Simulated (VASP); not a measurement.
Wanted: the native input for a VASP 6.6.1 run.

```yaml
Task: relaxation of cell and atoms
Functional: PBE
Potentials_or_basis: VASP PAW PBE potentials, release 64 (Te, Mo_sv, Pt)
Cutoff: 600 eV
k_mesh: 4 × 4 × 4
Occupations: gaussian, width 0.1 eV
Spin: no spin polarisation
Dipole_correction: no
Further_INCAR_settings: ALGO = Normal; EDIFF = 1e-06; IBRION = 2; EDIFFG = -0.04; NSW = 90; ISIF = 3
```

The structure of Te3MoPt lies in POSCAR:

```
Te3MoPt
1.0
    3.5465479900     -3.5947068100      0.0000000000
    3.5465479900      3.5947068100      0.0000000000
    0.0000000000      0.0000000000      4.7585434200
Te Mo Pt
3 1 1
Direct
    0.5000000000      0.0000000000      0.0000000000
    0.0000000000      0.5000000000      0.0000000000
    0.5000000000      0.5000000000      0.5000000000
    0.0000000000      0.0000000000      0.5000000000
    0.5000000000      0.5000000000      0.0000000000
```

The cell was generated, and may not be a known phase.

One way to write it, as run:

INCAR

```
PREC = Accurate
ENCUT = 600
EDIFF = 1E-6
ISMEAR = 0
SIGMA = 0.1
LREAL = F
LASPH = T
NELM = 60
ALGO = Normal
ISIF = 3
LWAVE = F
LCHARG = F
GGA = PE
IBRION = 2
NSW = 90
EDIFFG = -0.04
```

KPOINTS

```
Automatic mesh
0
Gamma
  4 4 4
```

Potentials or basis: VASP PAW PBE potentials, release 64 (Te, Mo_sv, Pt).

The run is started by

```console
$ cat potpaw_PBE.64/Te/POTCAR potpaw_PBE.64/Mo_sv/POTCAR potpaw_PBE.64/Pt/POTCAR > POTCAR
$ mpirun -np 1 vasp_std > vasp.out
```

It gave:

```yaml
Relaxed_volume: 28.07 Å³/atom
Relaxed_cell: a = 5.195 Å, b = 5.195 Å, c = 5.201 Å, α = 90.00°, β = 90.00°, γ = 90.69°
Space_group_after_relaxing_to_0.1_Å: Cmmm (No. 65)
Energy_gained_by_relaxing: 191.3 meV/atom
Ionic_steps: 8
Pressure_after_relaxing: -0.1 GPa
```

Caveat: the volume moved by over 15 % at a fixed basis, so the end points are rough; the highest band isn't always empty, so the run may have too few bands.

It took 3.6 min on 1 thread of Intel(R) Xeon(R) 6975P-C (Granite Rapids), on a shared host, peak memory 0.32 GiB.

A second look at the settings:

There is a warning in the output of the VASP run above:

```
Your highest band is occupied at some k-points! Unless you are
performing a calculation for an insulator or semiconductor, without
unoccupied bands, you have included TOO FEW BANDS!! Please increase
the parameter NBANDS in file INCAR to ensure that the highest band
is unoccupied at all k-points. It is always recommended to include
a few unoccupied bands to accelerate the convergence of
molecular-dynamics runs (even for insulators or semiconductors),
since the presence of unoccupied bands improves wavefunction
prediction and helps to suppress 'band-crossings'.
```

With 25 bands the highest one wasn't always empty. A run without an empty band can't tell whether further states should be occupied, and if they should, its results are off.

The run was repeated with this line in the INCAR, all else as before:

```
NBANDS = 35
```

The warning no longer appears.

|  | first run | second run |
| --- | --- | --- |
| energy per atom, σ → 0 (eV) | -4.1553 | -4.1579 |
| relaxed volume per atom (Å³) | 28.07 | 28.07 |
| relaxed length of the first cell vector (Å) | 5.195 | 5.196 |
| relaxed length of the third cell vector (Å) | 5.201 | 5.199 |

With the change the energy per atom falls by 0.0026 eV. As far as this setting goes, the second run's values are the better ones. But the second run ends far from its input cell, whose plane waves it kept, so it should be relaxed again from there. The other settings and the input cell are as before, and weren't tested.

Both runs used VASP 6.6.1, the later one in a build with local bug fixes that don't change this comparison. The second took 5.7 min on one core of an Intel Xeon 6975P-C, on a shared host.
